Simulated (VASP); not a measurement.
# BiSb2Se (P6/mmm) in VASP: a series of runs, part 2 of 2

VASP 6.6.1.

## (3) Relaxation of cell and atoms, PBE

This run uses another cell than the first one, of 28.71 Å³/atom.

Contents of INCAR:

```
PREC     = Accurate       # precision mode
ENCUT    = 600            # plane-wave cutoff, eV
EDIFF    = 1E-6           # SCF threshold, eV
ISMEAR   = 0              # smearing method
SIGMA    = 0.1            # smearing width, eV
LREAL    = F              # projectors in reciprocal space
LASPH    = T              # aspherical terms in the spheres
NELM     = 60             # most SCF steps
ALGO     = Normal         # electronic algorithm
ISIF     = 3              # what is computed and relaxed
LWAVE    = F              # write WAVECAR
LCHARG   = F              # write CHGCAR
GGA      = PE             # functional
IBRION   = 2              # ionic algorithm
NSW      = 100            # ionic steps
EDIFFG   = -0.01          # ionic threshold
```

Contents of KPOINTS:

```
Automatic mesh
0
Gamma
  18 18 4
```

Contents of POSCAR:

```
BiSb2Se
1.0
    3.3343917913      0.0000000000      0.0000000000
   -1.6671958956      2.8876679974      0.0000000000
    0.0000000000      0.0000000000     11.9251070237
Sb Bi Se
2 1 1
Direct
    0.0000000000      0.0000000000      0.2342411236
    0.0000000000      0.0000000000      0.7657588764
    0.0000000000      0.0000000000      0.5000000000
    0.0000000000      0.0000000000      0.0000000000
```

Potentials or basis: VASP PAW PBE potentials, release 64 (Sb, Bi_d, Se).

Launch:

```
$ cat potpaw_PBE.64/Sb/POTCAR potpaw_PBE.64/Bi_d/POTCAR potpaw_PBE.64/Se/POTCAR > POTCAR
$ mpirun -np 1 vasp_std > vasp.out
```

OUTCAR:

```text
PREC = Accurate
   ENCUT = 600
   EDIFF = 1E-6
   ISMEAR = 0
   LREAL = F
   LASPH = T
   NELM = 60
   ISIF = 3
   GGA = PE
   IBRION = 2
   NSW = 100
   EDIFFG = -0.01

 ion  position               nearest neighbor table
   1  0.000  0.000  0.234-   4 2.79   3 3.17
   2  0.000  0.000  0.766-   4 2.79   3 3.17
   3  0.000  0.000  0.500-   1 3.17   2 3.17
   4  0.000  0.000  0.000-   1 2.79   2 2.79

  LATTYP: Found a hexagonal cell.
 ALAT       =     3.3343917913
 C/A-ratio  =     3.5763964675

  Lattice vectors:

 A1 = (   3.3343917913,   0.0000000000,   0.0000000000)
 A2 = (  -1.6671958956,   2.8876679974,   0.0000000000)
 A3 = (   0.0000000000,   0.0000000000,  11.9251070237)

[... 371 lines left out ...]

 number of electron      31.0000005 magnetization

 Free energy of the ion-electron system (eV)
  ---------------------------------------------------
  ext. energy  EPLUGINS =         0.00000000
  ---------------------------------------------------
  free energy    TOTEN  =       -14.87870451 eV

  energy without entropy =      -14.86512238  energy(sigma->0) =      -14.87191345

 E-fermi :   6.4707     XC(G=0):  -9.7950

 val. band max:        6.4584101244   @ k =   0.2778   0.1111   0.0000
 cond. band min:       6.4781510546   @ k =   0.2778   0.2222   0.5000
 fundamental gap:      0.0197409302
 Fermi energy:         6.4706510881

 k-point     1 :       0.0000    0.0000    0.0000
  band No.  band energies     occupation
      1     -16.4930      2.00000
      2     -16.4930      2.00000
      3     -16.4790      2.00000
      4     -16.3204      2.00000
      5     -16.3204      2.00000
      6      -7.4398      2.00000
[... 505 lines left out ...]
      6      -5.9286      2.00000
[... 11 lines left out ...]
     18       7.2279      0.00000
     19       7.3697      0.00000

 [... further k-points ...]
[... 5 lines left out ...]
  --------------------------------------------------------------------------------------
  -------------------------------------------------------------------------------------
  Total       -0.0246872     -0.0246872     -0.0095576     -0.0000000      0.0000000      0.0000000
  in kB       -0.3417339     -0.3417339     -0.1323020     -0.0000000      0.0000000      0.0000000
  external PRESSURE =      -0.2719233 kB  Pullay stress =       0.0000000 kB
[... 19 lines left out ...]
  FREE ENERGIE OF THE ION-ELECTRON SYSTEM (eV)
  ---------------------------------------------------
  free  energy   TOTEN  =       -14.8787045122 eV

  energy  without entropy=      -14.8651223831  energy(sigma->0) =      -14.87191345

 reached required accuracy - stopping structural energy minimisation
```

OSZICAR:

```text
N       E                     dE             d eps       ncg     rms          rms(c)
DAV:   1     0.265555122681E+03    0.26556E+03   -0.14530E+04  4218   0.167E+03
DAV:   2     0.116298257391E+02   -0.25393E+03   -0.24724E+03  4723   0.375E+02
DAV:   3    -0.138039134267E+02   -0.25434E+02   -0.23923E+02  5369   0.118E+02
DAV:   4    -0.150435318873E+02   -0.12396E+01   -0.12037E+01  5116   0.248E+01
[... 77 lines left out ...]
DAV:   3    -0.148788622366E+02    0.36378E-03   -0.11324E-03  5704   0.279E-01    0.614E-02
DAV:   4    -0.148787066634E+02    0.15557E-03   -0.59878E-04  6075   0.258E-01    0.176E-02
DAV:   5    -0.148787061243E+02    0.53904E-06   -0.62513E-05  4517   0.629E-02    0.864E-03
DAV:   6    -0.148787048147E+02    0.13097E-05   -0.25345E-06  3610   0.150E-02    0.349E-03
DAV:   7    -0.148787045122E+02    0.30249E-06   -0.87706E-07  2219   0.846E-03
  10 F= -.14878705E+02 E0= -.14871913E+02  d E =-.616594E-03
```

Run time: 15 min. Hardware: 1 thread of AMD EPYC 9R45 (Zen 5), shared host; peak memory 0.51 GiB.

What came out:

```yaml
Free_energy: -14.8787 eV
Relaxed_volume: 28.94 Å³/atom
Relaxed_cell: a = 3.333 Å, b = 3.333 Å, c = 12.032 Å, α = 90.00°, β = 90.00°, γ = 120.00°
Space_group_after_relaxing_to_0.1_Å: P6/mmm (No. 191)
Energy_gained_by_relaxing: 1.6 meV/atom
Ionic_steps: 10
Pressure_after_relaxing: 0.0 GPa
```

Step by step:
| step | energy change (eV) | largest force (eV/Å) | pressure (GPa) | volume (Å³) |
| --- | --- | --- | --- | --- |
| 1 | 0.0000 | 0.1303 | 0.42 | 114.82 |
| 2 | -0.0043 | 0.1006 | -0.25 | 116.07 |
| 3 | -0.0043 | 0.1022 | -0.22 | 115.99 |
| 4 | -0.0057 | 0.0650 | -0.08 | 115.60 |
| 5 | -0.0059 | 0.0336 | 0.09 | 115.25 |
| 6 | -0.0059 | 0.0368 | 0.12 | 115.29 |
| 7 | -0.0059 | 0.0507 | 0.06 | 115.44 |
| 8 | -0.0059 | 0.0419 | 0.08 | 115.34 |
| 9 | -0.0064 | 0.0247 | 0.05 | 115.50 |
| 10 | -0.0065 | 0.0018 | -0.03 | 115.74 |

Final structure:
```yaml
crystal:
  lattice:
    - [3.33286, 0.00000, 0.00000]
    - [-1.66643, 2.88634, 0.00000]
    - [0.00000, 0.00000, 12.03182]
  atoms:
    - { symbol: Sb, position: [0.00000, 0.00000, 0.23209] }
    - { symbol: Sb, position: [0.00000, 0.00000, 0.76791] }
    - { symbol: Bi, position: [0.00000, 0.00000, 0.50000] }
    - { symbol: Se, position: [0.00000, 0.00000, 0.00000] }
```

Levels at points of the mesh, in eV from the Fermi level:
| k point | band 13 | band 14 | band 15 | band 16 | band 17 | band 18 | band 19 |
| --- | --- | --- | --- | --- | --- | --- | --- |
| (0.00, 0.00, 0.00) | 1.25 | 1.25 | 3.44 | 4.87 | 4.87 | 4.92 | 4.92 |
| (0.50, 0.00, 0.00) | -3.57 | -3.02 | -0.19 | 0.41 | 0.77 | 1.99 | 2.15 |
| (0.00, 0.00, 0.50) | 1.25 | 1.25 | 1.34 | 4.65 | 4.65 | 5.24 | 5.24 |
| (0.50, 0.00, 0.50) | -3.29 | -2.85 | -1.51 | -0.18 | 1.77 | 2.54 | 3.02 |

Caveat: the highest band isn't always empty, so the run may have too few bands; spin-orbit coupling is left out, which moves the levels of the heavy elements.

A second look at the settings:

The output of one of the VASP runs behind these results (BiSb2Se, PBE, 18×18×4 mesh) holds a warning:

```
Your highest band is occupied at some k-points! Unless you are
performing a calculation for an insulator or semiconductor, without
unoccupied bands, you have included TOO FEW BANDS!! Please increase
the parameter NBANDS in file INCAR to ensure that the highest band
is unoccupied at all k-points. It is always recommended to include
a few unoccupied bands to accelerate the convergence of
molecular-dynamics runs (even for insulators or semiconductors),
since the presence of unoccupied bands improves wavefunction
prediction and helps to suppress 'band-crossings'.
```

With 19 bands the highest one wasn't always empty. A run without an empty band can't tell whether further states should be occupied, and if they should, its results are off.

So the calculation was run again with this line in the INCAR, and nothing else changed:

```
NBANDS = 27
```

The warning no longer appears.

|  | first run | second run |
| --- | --- | --- |
| energy per atom, σ → 0 (eV) | -3.7180 | -3.7180 |
| relaxed volume per atom (Å³) | 28.94 | 28.91 |
| relaxed length of the first cell vector (Å) | 3.333 | 3.331 |
| relaxed length of the third cell vector (Å) | 12.032 | 12.038 |

Here the values hardly move, which could only be known by checking.

Both runs used VASP 6.6.1, the later one in a build with local bug fixes. The second took 14 min on one core of an Intel Xeon 6975P-C, on a shared host.
